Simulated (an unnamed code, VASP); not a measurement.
# CdS (Hawleyite): VASP beside the unnamed code

Wanted: the spread between two codes on one cell, functional and k mesh. The cell is taken from a series of runs on this material, whose earlier steps may have relaxed, scaled, displaced or heated it; both programs get it as it stands.

Program: the unnamed code. Level of theory: plane waves, with VASP 6.6.1 beside it; zone-centre phonons at LDA. Results are calculated unless marked as measured.

**1. Starting point**

Symmetry: F-43m, No. 216, cubic system. Conventional cell: a = 5.764 Å, b = 5.764 Å, c = 5.764 Å, α = 90.00°, β = 90.00°, γ = 90.00°. Nearest to Cd lie 4 S at 2.50 Å. S has 4 Cd at 2.50 Å nearest. Farther neighbours and most contacts between anions are not listed.

As a file:

```
Cd S
1.0
    -2.88201    0.00000    2.88201
     0.00000    2.88201    2.88201
    -2.88201    2.88201    0.00000
Cd S
1 1
Cartesian
  0.0000 0.0000 0.0000
  -1.4410 1.4410 1.4410
```

**2. VASP: zone-centre phonons, LDA**

Second derivatives magnify differences that forces hide, and they need a tight electronic threshold.

Lines of VASP's logs that name or quote its potential files are left out.

INCAR

```
SYSTEM = CdS
PREC = Accurate
ENCUT = 500
EDIFF = 1E-08
NELM = 120
ISMEAR = 0
SIGMA = 0.01
LREAL = .FALSE.
ALGO = Normal
GGA = PW92
NBANDS = 15
LORBIT = 11
LWAVE = .FALSE.
LCHARG = .FALSE.
ISIF = 2
IBRION = 8
LEPSILON = .TRUE.
LASPH = .TRUE.
GGA_COMPAT = .FALSE.
EFERMI = MIDGAP
KPAR = 2
```

POSCAR

```
CdS
1.0
   -2.8820111860      0.0000000000      2.8820111860
    0.0000000000      2.8820111860      2.8820111860
   -2.8820111860      2.8820111860      0.0000000000
Cd S
1 1
Direct
    0.0000000000      0.0000000000      0.0000000000
    0.2500000000      0.2500000000      0.2500000000
```

KPOINTS

```
Automatic mesh
0
Gamma
8 8 8
0 0 0
```

The projector-augmented-wave data sets are Cd and S (LDA family, release 64).

On the command line:

```console
mpirun -np 2 vasp_std
```

Numbers of over 12 decimals in the logs are rounded to 6 here.

The log of the run:

```text
[banner, memory and clock lines left out]
running    2 mpi-ranks, on    1 nodes
 distrk:  each k-point on    1 cores,    2 groups
 distr:  one band on    1 cores,    1 groups

 POSCAR found type information on POSCAR CdS
 POSCAR found :  2 types and       2 ions
|                                                                             |
|               ----> ADVICE to this user running VASP <----                  |
|                                                                             |
|     You enforced a specific xc type in the INCAR file but a different       |
|     [... a line on the potential file left out ...]
|     I HOPE YOU KNOW WHAT YOU ARE DOING!                                     |
|                                                                             |

 LDA part: xc-table for (Slater(with rela. corr.)+PW92), standard interpolation
 POSCAR, INCAR and KPOINTS ok, starting setup
 FFT: planning ... GRIDC
 FFT: planning ... GRID_SOFT
 FFT: planning ... GRID
 WAVECAR not read
 entering main loop
       N       E                     dE             d eps       ncg     rms          rms(c)
DAV:   1     0.104530303767E+03    0.10453E+03   -0.88686E+03   894   0.106E+03
DAV:   2    -0.372879901221E+01   -0.10826E+03   -0.10254E+03  1080   0.263E+02
DAV:   3    -0.789264052226E+01   -0.41638E+01   -0.41566E+01  1038   0.533E+01
DAV:   4    -0.791989280543E+01   -0.27252E-01   -0.27249E-01  1094   0.431E+00
DAV:   5    -0.792025947017E+01   -0.36666E-03   -0.36666E-03  1094   0.475E-01    0.876E+00
DAV:   6    -0.743566132681E+01    0.48460E+00   -0.81127E-01  1282   0.127E+01    0.683E+00
DAV:   7    -0.740932051802E+01    0.26341E-01   -0.17188E-01  1080   0.314E+00    0.315E+00
DAV:   8    -0.740440243186E+01    0.49181E-02   -0.18858E-02   961   0.184E+00    0.263E-01
DAV:   9    -0.740393950235E+01    0.46293E-03   -0.23302E-03  1143   0.798E-01    0.502E-02
DAV:  10    -0.740392392381E+01    0.15579E-04   -0.20043E-04  1073   0.186E-01    0.547E-02
DAV:  11    -0.740393409857E+01   -0.10175E-04   -0.39110E-05  1038   0.647E-02    0.169E-02
DAV:  12    -0.740393007526E+01    0.40233E-05   -0.17453E-05  1301   0.578E-02    0.637E-03
DAV:  13    -0.740393012323E+01   -0.47967E-07   -0.11976E-06   954   0.940E-03    0.187E-03
DAV:  14    -0.740393012832E+01   -0.50889E-08   -0.34718E-08  1185   0.155E-03
   1 F= -.74039301E+01 E0= -.74039301E+01  d E =0.000000E+00
 Linear response reoptimize wavefunctions to high precision
DAV:   1    -0.740393012857E+01   -0.25784E-09   -0.32616E-09   875   0.694E-04
DAV:   2    -0.740393012865E+01   -0.75488E-10   -0.60299E-10   596   0.224E-04
 Linear response G [H, r] |phi>, progress :
  Direction:   1
       N       E                     dE             d eps       ncg     rms
RMM:   1    -0.849901808690E+02   -0.84990E+02   -0.31677E+01  1690   0.693E+01
RMM:   2    -0.804014156506E+02    0.45888E+01   -0.65441E+00  1397   0.184E+01
RMM:   3    -0.804686163497E+02   -0.67201E-01   -0.14756E-01  1470   0.262E+00
RMM:   4    -0.804703175133E+02   -0.17012E-02   -0.26628E-03  1540   0.339E-01
RMM:   5    -0.804703832365E+02   -0.65723E-04   -0.89539E-05  1561   0.535E-02
RMM:   6    -0.804703869467E+02   -0.37102E-05   -0.31419E-05  1579   0.862E-03
RMM:   7    -0.804703870806E+02   -0.13389E-06   -0.30601E-05  1590   0.158E-03
RMM:   8    -0.804703872650E+02   -0.18445E-06   -0.44612E-05  1302   0.391E-04
RMM:   9    -0.804703877993E+02   -0.53426E-06   -0.13431E-04  1172   0.202E-04
RMM:  10    -0.804703869219E+02    0.87737E-06   -0.48202E-05  1002   0.173E-04
RMM:  11    -0.804703869091E+02    0.12824E-07   -0.78140E-05   959   0.171E-04
RMM:  12    -0.804703864069E+02    0.50222E-06   -0.32116E-05   907   0.171E-04
RMM:  13    -0.804703864103E+02   -0.34492E-08   -0.19853E-05   872   0.171E-04
 Linear response G [H, r] |phi>, progress :
  Direction:   2
       N       E                     dE             d eps       ncg     rms
RMM:   1    -0.844209303022E+02   -0.84421E+02   -0.87479E+00  1667   0.703E+01
RMM:   2    -0.790196295349E+02    0.54013E+01   -0.71812E+00  1429   0.189E+01
RMM:   3    -0.790891404013E+02   -0.69511E-01   -0.16816E-01  1484   0.268E+00
RMM:   4    -0.790909306512E+02   -0.17902E-02   -0.28426E-03  1541   0.347E-01
RMM:   5    -0.790910041080E+02   -0.73457E-04   -0.15134E-05  1572   0.544E-02
RMM:   6    -0.790910084360E+02   -0.43281E-05    0.38974E-05  1584   0.871E-03
RMM:   7    -0.790910087668E+02   -0.33078E-06    0.40207E-05  1597   0.159E-03
RMM:   8    -0.790910085299E+02    0.23688E-06    0.53772E-05  1304   0.390E-04
RMM:   9    -0.790910073091E+02    0.12209E-05    0.12131E-04  1172   0.203E-04
RMM:  10    -0.790910083578E+02   -0.10488E-05    0.59191E-05  1012   0.176E-04
RMM:  11    -0.790910072974E+02    0.10604E-05    0.97360E-05   979   0.175E-04
[...]
RMM:   5    -0.703798007273E+02   -0.27610E-04   -0.12829E-04  1540   0.602E-02
RMM:   6    -0.703798013578E+02   -0.63044E-06   -0.43213E-06  1588   0.979E-03
RMM:   7    -0.703798013615E+02   -0.37329E-08    0.27085E-08  1558   0.175E-03
 Linear response to external field (no local field effect), progress :
  Direction:   1
       N       E                     dE             d eps       ncg     rms          rms(c)
RMM:   1    -0.946501493792E+00   -0.94650E+00   -0.47903E+00  1815   0.342E+00
[...]
RMM:   7    -0.867978564193E+00   -0.13110E-03   -0.51608E-06  4805   0.109E-02    0.247E-03
RMM:   8    -0.868028177216E+00   -0.49613E-04   -0.14395E-07  4579   0.341E-03    0.112E-03
RMM:   9    -0.868028787936E+00   -0.61072E-06    0.35505E-06  5024   0.640E-04    0.537E-04
RMM:  10    -0.868031352437E+00   -0.25645E-05    0.47881E-07  4841   0.347E-04    0.659E-05
RMM:  11    -0.868031772167E+00   -0.41973E-06    0.91953E-07  3416   0.655E-05    0.244E-05
RMM:  12    -0.868031819843E+00   -0.47676E-07    0.11127E-07  2735   0.624E-05    0.777E-06
 change of polarisation eV/A/(eV/A) component  1 :     1.659    -0.340    -0.116
 dielectric tensor                  component  1 :     7.271    -1.287    -0.440
 Linear response to external field, progress :
  Direction:   2
       N       E                     dE             d eps       ncg     rms          rms(c)
RMM:   1    -0.802020347906E+00   -0.80202E+00   -0.40108E+00  5802   0.321E+00
RMM:   2    -0.887605581957E+00   -0.85585E-01   -0.14296E-02  4677   0.624E-01    0.161E+00
RMM:   3    -0.848337454073E+00    0.39268E-01   -0.30747E-02  4540   0.854E-01    0.852E-01
RMM:   4    -0.857073389743E+00   -0.87359E-02   -0.22339E-02  4692   0.757E-01    0.206E-01
RMM:   5    -0.866520353047E+00   -0.94470E-02   -0.91538E-04  4629   0.178E-01    0.464E-02
RMM:   6    -0.867845332768E+00   -0.13250E-02   -0.48708E-05  4677   0.413E-02    0.140E-02
RMM:   7    -0.867978050097E+00   -0.13272E-03   -0.48208E-06  4799   0.109E-02    0.248E-03
RMM:   8    -0.868027634765E+00   -0.49585E-04   -0.66067E-07  4576   0.343E-03    0.113E-03
RMM:   9    -0.868028221107E+00   -0.58634E-06    0.18240E-06  5021   0.643E-04    0.539E-04
RMM:  10    -0.868030799866E+00   -0.25788E-05    0.37540E-07  4850   0.347E-04    0.663E-05
RMM:  11    -0.868031214971E+00   -0.41510E-06    0.45162E-07  3386   0.646E-05    0.245E-05
RMM:  12    -0.868031261784E+00   -0.46814E-07    0.17602E-07  2719   0.616E-05    0.759E-06
 change of polarisation eV/A/(eV/A) component  2 :    -0.350     1.659     0.152
 dielectric tensor                  component  2 :    -1.322     7.271     0.573
 Linear response to external field, progress :
  Direction:   3
       N       E                     dE             d eps       ncg     rms          rms(c)
RMM:   1    -0.811274516242E+00   -0.81127E+00   -0.41034E+00  5798   0.321E+00
RMM:   2    -0.887630417899E+00   -0.76356E-01   -0.14210E-02  4674   0.623E-01    0.161E+00
RMM:   3    -0.848342852519E+00    0.39288E-01   -0.30662E-02  4539   0.854E-01    0.852E-01
RMM:   4    -0.857080121566E+00   -0.87373E-02   -0.22340E-02  4692   0.757E-01    0.206E-01
RMM:   5    -0.866521071700E+00   -0.94410E-02   -0.91995E-04  4631   0.178E-01    0.464E-02
RMM:   6    -0.867846036141E+00   -0.13250E-02   -0.49761E-05  4675   0.414E-02    0.141E-02
RMM:   7    -0.867978395407E+00   -0.13236E-03   -0.47953E-06  4794   0.110E-02    0.248E-03
RMM:   8    -0.868028011178E+00   -0.49616E-04   -0.55791E-07  4589   0.343E-03    0.113E-03
RMM:   9    -0.868028609964E+00   -0.59879E-06    0.21578E-06  4994   0.644E-04    0.539E-04
RMM:  10    -0.868031196198E+00   -0.25862E-05    0.43338E-07  4869   0.346E-04    0.663E-05
RMM:  11    -0.868031610477E+00   -0.41428E-06    0.85554E-07  3357   0.641E-05    0.244E-05
RMM:  12    -0.868031657857E+00   -0.47380E-07    0.58838E-08  2689   0.608E-05    0.744E-06
 change of polarisation eV/A/(eV/A) component  3 :    -0.235     0.266     1.659
 dielectric tensor                  component  3 :    -0.888     1.007     7.271
 Linear response DOF=           2
 Linear response progress:
  Degree of freedom:   1/  2
       N       E                     dE             d eps       ncg     rms          rms(c)
RMM:   1    -0.431510507788E+00   -0.43151E+00   -0.21283E-01  4672   0.339E+00
RMM:   2    -0.431196556599E+00    0.31395E-03   -0.21187E-03  4284   0.369E-01    0.151E-01
RMM:   3    -0.430836981505E+00    0.35958E-03   -0.32849E-05  4902   0.453E-02    0.890E-02
RMM:   4    -0.430404641225E+00    0.43234E-03   -0.22132E-05  4801   0.337E-02    0.573E-03
RMM:   5    -0.430413737414E+00   -0.90962E-05   -0.14122E-07  5093   0.271E-03    0.236E-03
RMM:   6    -0.430434996920E+00   -0.21260E-04   -0.62088E-08  4797   0.152E-03    0.258E-04
RMM:   7    -0.430435687760E+00   -0.69084E-06    0.13178E-09  5106   0.250E-04    0.919E-05
RMM:   8    -0.430435974079E+00   -0.28632E-06    0.13118E-09  4873   0.940E-05    0.426E-05
RMM:   9    -0.430435788552E+00    0.18553E-06    0.19173E-10  5172   0.401E-05    0.435E-06
RMM:  10    -0.430435799293E+00   -0.10741E-07    0.69250E-10  5205   0.144E-05    0.303E-06
RMM:  11    -0.430435772865E+00    0.26428E-07    0.31742E-09  4555   0.109E-05    0.222E-07
RMM:  12    -0.430435773756E+00   -0.89011E-09    0.41053E-09  3517   0.100E-05    0.135E-07
 first order change of Fermi-energy   0.95095E-01
 force on displaced ion       1 direction 1 :  -5.598   0.000   0.000
 Born effective charge ion    1 direction 1 :   2.160   0.000   0.000
 Linear response progress:
  Degree of freedom:   2/  2
       N       E                     dE             d eps       ncg     rms          rms(c)
RMM:   1    -0.106801448925E+00   -0.10680E+00    0.33312E-02  7031   0.187E+00
RMM:   2    -0.105393301727E+00    0.14081E-02   -0.25116E-03  4441   0.369E-01    0.180E-01
RMM:   3    -0.105640904778E+00   -0.24760E-03   -0.97241E-05  4554   0.648E-02    0.962E-02
RMM:   4    -0.105963423009E+00   -0.32252E-03   -0.51113E-05  4599   0.431E-02    0.148E-02
RMM:   5    -0.105943824652E+00    0.19598E-04   -0.15489E-06  4690   0.920E-03    0.627E-03
RMM:   6    -0.105940127437E+00    0.36972E-05    0.41544E-08  4738   0.149E-03    0.399E-03
RMM:   7    -0.105946711759E+00   -0.65843E-05   -0.16214E-07  4678   0.106E-03    0.500E-04
RMM:   8    -0.105945337979E+00    0.13738E-05   -0.81178E-09  4826   0.206E-04    0.232E-04
RMM:   9    -0.105944668244E+00    0.66973E-06    0.52593E-09  4685   0.105E-04    0.267E-05
RMM:  10    -0.105944935565E+00   -0.26732E-06   -0.32813E-09  4766   0.310E-05    0.128E-05
RMM:  11    -0.105944876503E+00    0.59062E-07    0.12181E-09  4706   0.113E-05    0.537E-06
RMM:  12    -0.105944875040E+00    0.14628E-08    0.65924E-10  3793   0.485E-06    0.240E-06
 first order change of Fermi-energy  -0.95737E-01
 force on displaced ion       2 direction 1 :  -5.580   0.000   0.000
 Born effective charge ion    2 direction 1 :  -2.191   0.000   0.000
 Born effective charges drift removed
 Linear response finished
```

From OUTCAR (step 2):

```text
ion  position               nearest neighbor table
   1  0.000  0.000  0.000-   2 2.50   2 2.50   2 2.50   2 2.50
   2  0.250  0.250  0.250-   1 2.50   1 2.50   1 2.50   1 2.50

  LATTYP: Found a face centered cubic cell.
 ALAT       =     5.7640223720

 Subroutine GETGRP returns: Found 24 space group operations
 (whereof 24 operations were pure point group operations)

The static configuration has the point symmetry T_d .

 Found     29 irreducible k-points:

   k-points           NKPTS =     29   k-points in BZ     NKDIM =     29   number of bands    NBANDS=     15

   dimension x,y,z NGX =    30 NGY =   30 NGZ =   30
   dimension x,y,z NGXF=    60 NGYF=   60 NGZF=   60

   ENCUT  =  500.0 eV  36.75 Ry    6.06 a.u.   7.43  7.43  7.43*2*pi/ulx,y,z

   NELECT =      18.0000    total number of electrons

 k-points in reciprocal lattice and weights: Automatic mesh
   0.00000000  0.00000000  0.00000000       0.002
   0.12500000  0.00000000  0.00000000       0.016
   0.25000000  0.00000000  0.00000000       0.016
   0.37500000  0.00000000  0.00000000       0.016
   0.50000000  0.00000000  0.00000000       0.008
   0.12500000  0.12500000  0.00000000       0.012
   0.25000000  0.12500000  0.00000000       0.047
   0.37500000  0.12500000  0.00000000       0.047
   0.50000000  0.12500000  0.00000000       0.047
[...]
-0.37500000  0.50000000  0.12500000       0.023
  -0.25000000  0.50000000  0.25000000       0.012

 average (electrostatic) potential at core
       1 -39.8872       2 -89.6106

  Total        0.0724591      0.0724591      0.0724591     -0.0000000     -0.0000000      0.0000000
  in kB        2.4248607      2.4248607      2.4248607     -0.0000000     -0.0000000      0.0000000
  external PRESSURE =       2.4248607 kB  Pullay stress =       0.0000000 kB

  energy-cutoff  :      500.00
  volume of cell :       47.88
      direct lattice vectors                 reciprocal lattice vectors
    -2.882011186  0.000000000  2.882011186    -0.173489958 -0.173489958  0.173489958
     0.000000000  2.882011186  2.882011186     0.173489958  0.173489958  0.173489958
    -2.882011186  2.882011186  0.000000000    -0.173489958  0.173489958 -0.173489958

 POSITION                                       TOTAL-FORCE (eV/Angst)
 -----------------------------------------------------------------------------------
      0.00000      0.00000      0.00000         0.000000     -0.000000     -0.000000
     -1.44101      1.44101      1.44101        -0.000000      0.000000      0.000000
 -----------------------------------------------------------------------------------
    total drift:                                0.000000     -0.000000     -0.000000

 MACROSCOPIC STATIC DIELECTRIC TENSOR (including local field effects in DFT)
 ------------------------------------------------------
           7.271048     0.000000    -0.000000
           0.000000     7.271048    -0.000000
           0.000000    -0.000000     7.271048
 ------------------------------------------------------

 PIEZOELECTRIC TENSOR (including local field effects)  for field in x, y, z        (C/m^2)
          XX          YY          ZZ          XY          YZ          ZX
  --------------------------------------------------------------------------------
  x     0.00000    -0.00000     0.00000     0.00000     0.64383     0.00000
  y     0.00000     0.00000     0.00000     0.00000     0.00000     0.64383
  z     0.00000    -0.00000     0.00000     0.64383     0.00000     0.00000

 BORN EFFECTIVE CHARGES (including local field effects) (in |e|, cummulative output)
 ---------------------------------------------------------------------------------
 ion    1
    1     2.17510     0.00000    -0.00000
    2    -0.00000     2.17510    -0.00000
    3    -0.00000     0.00000     2.17510
 ion    2
    1    -2.17510    -0.00000     0.00000
    2     0.00000    -2.17510     0.00000
    3     0.00000     0.00000    -2.17510

 Eigenvectors and eigenvalues of the dynamical matrix
 ----------------------------------------------------

   1 f  =    7.396069 THz    46.470874 2PiTHz  246.706316 cm-1    30.587671 meV
             X         Y         Z           dx          dy          dz
      0.000000  0.000000  0.000000    -0.471692   -0.000000   -0.000000
     -1.441006  1.441006  1.441006     0.881763    0.000000    0.000000

   2 f  =    7.396069 THz    46.470874 2PiTHz  246.706316 cm-1    30.587671 meV
             X         Y         Z           dx          dy          dz
      0.000000  0.000000  0.000000     0.000000   -0.471692   -0.000000
     -1.441006  1.441006  1.441006    -0.000000    0.881763    0.000000

   3 f  =    7.396069 THz    46.470874 2PiTHz  246.706316 cm-1    30.587671 meV
             X         Y         Z           dx          dy          dz
      0.000000  0.000000  0.000000     0.000000    0.000000   -0.471692
     -1.441006  1.441006  1.441006     0.000000    0.000000    0.881763

   4 f/i=    0.004877 THz     0.030642 2PiTHz    0.162674 cm-1     0.020169 meV
             X         Y         Z           dx          dy          dz
      0.000000  0.000000  0.000000     0.104545   -0.875544    0.000000
     -1.441006  1.441006  1.441006     0.055926   -0.468365    0.000000

   5 f/i=    0.004877 THz     0.030642 2PiTHz    0.162674 cm-1     0.020169 meV
             X         Y         Z           dx          dy          dz
      0.000000  0.000000  0.000000     0.875544    0.104545   -0.000000
     -1.441006  1.441006  1.441006     0.468365    0.055926    0.000000

   6 f/i=    0.004877 THz     0.030642 2PiTHz    0.162674 cm-1     0.020169 meV
             X         Y         Z           dx          dy          dz
      0.000000  0.000000  0.000000     0.000000    0.000000    0.881763
     -1.441006  1.441006  1.441006     0.000000    0.000000    0.471692

 MACROSCOPIC STATIC DIELECTRIC TENSOR IONIC CONTRIBUTION
 ------------------------------------------------------
           3.199397    -0.000000    -0.000000
          -0.000000     3.199397    -0.000000
          -0.000000    -0.000000     3.199397
 ------------------------------------------------------

 ELASTIC MODULI CONTR FROM IONIC RELAXATION (kBar)
 Direction    XX          YY          ZZ          XY          YZ          ZX
 --------------------------------------------------------------------------------
 XX          -0.0000      0.0000      0.0000      0.0000     -0.0000     -0.0000
 YY           0.0000     -0.0000      0.0000      0.0000      0.0000     -0.0000
 ZZ           0.0000      0.0000     -0.0000     -0.0000     -0.0000     -0.0000
 XY           0.0000      0.0000     -0.0000   -322.1724      0.0000     -0.0000
 YZ          -0.0000      0.0000     -0.0000      0.0000   -322.1724      0.0000
 ZX          -0.0000     -0.0000     -0.0000     -0.0000      0.0000   -322.1724
 --------------------------------------------------------------------------------

 PIEZOELECTRIC TENSOR IONIC CONTR  for field in x, y, z        (C/m^2)
          XX          YY          ZZ          XY          YZ          ZX
  --------------------------------------------------------------------------------
  x    -0.00000    -0.00000     0.00000     0.00000    -0.95532    -0.00000
  y     0.00000    -0.00000     0.00000     0.00000     0.00000    -0.95532
  z     0.00000     0.00000    -0.00000    -0.95532    -0.00000    -0.00000
```

With a direct gap this small, the dielectric response converges slowly with the mesh, so tensor and charges are uncertain; a mesh that holds the point of the least gap tends to give too large a tensor.

**Rerun: too coarse a k mesh for the dielectric tensor**

The dielectric tensor of VASP's phonon run in step 2 comes from a 8×8×8 mesh. It converges far more slowly with the k mesh than the energy does, because the transitions with the least energy weigh most and often lie in a small part of the zone. VASP doesn't warn of that, so only denser meshes can show it.

The rerun has a denser mesh (without the modes, to save time). Changes to INCAR:

```diff
-IBRION = 8
-KPAR = 2
+KPAR = 8
```

KPOINTS:

```
Automatic mesh
0
Gamma
24 24 24
0 0 0
```

KPAR shares the k points among the ranks. Before and after:

| run | k mesh | ε∞ xx | Born charge xx of the first Cd (e) | Born charge xx of the first S (e) |
| --- | --- | --- | --- | --- |
| first run | 8×8×8 | 7.271 | 2.175 | -2.175 |
| the same again | 8×8×8 | 7.271 | 2.175 | -2.175 |
| test | 12×12×12 | 6.671 | 2.143 | -2.143 |
| test | 16×16×16 | 6.573 | 2.139 | -2.139 |
| rerun | 24×24×24 | 6.546 | 2.138 | -2.138 |

The last two rows agree within 0.028 in ε∞ and 0.001 e, so these results are converged in this setting to about that. The first run was on 2 MPI ranks of Intel Xeon Platinum 8488C (Sapphire Rapids), shared host. The new runs used another build of VASP 6.6.1, on 8 MPI ranks of AMD EPYC (Zen 4) in a virtual machine, shared host.

ε∞ xx goes from 7.271 to 6.546 (-10.0 %). These values supersede the first ones. Other numbers and conclusions above still rest on the first settings, and may be off too.

(Part 1 of 2 ends here.)

[Lines on the potential files, build, host, timing and source positions are cut from VASP's logs without a mark.]

[Logs are printed without paths, hosts, clocks, repeated set-up lines and the standing remarks that a program may print on its own settings, such as how far it seeks lower states.]

[Hosts, paths, dates, database ids (printed as entryN), source tags and the programs' standing remarks are cut or masked in the printed files.]
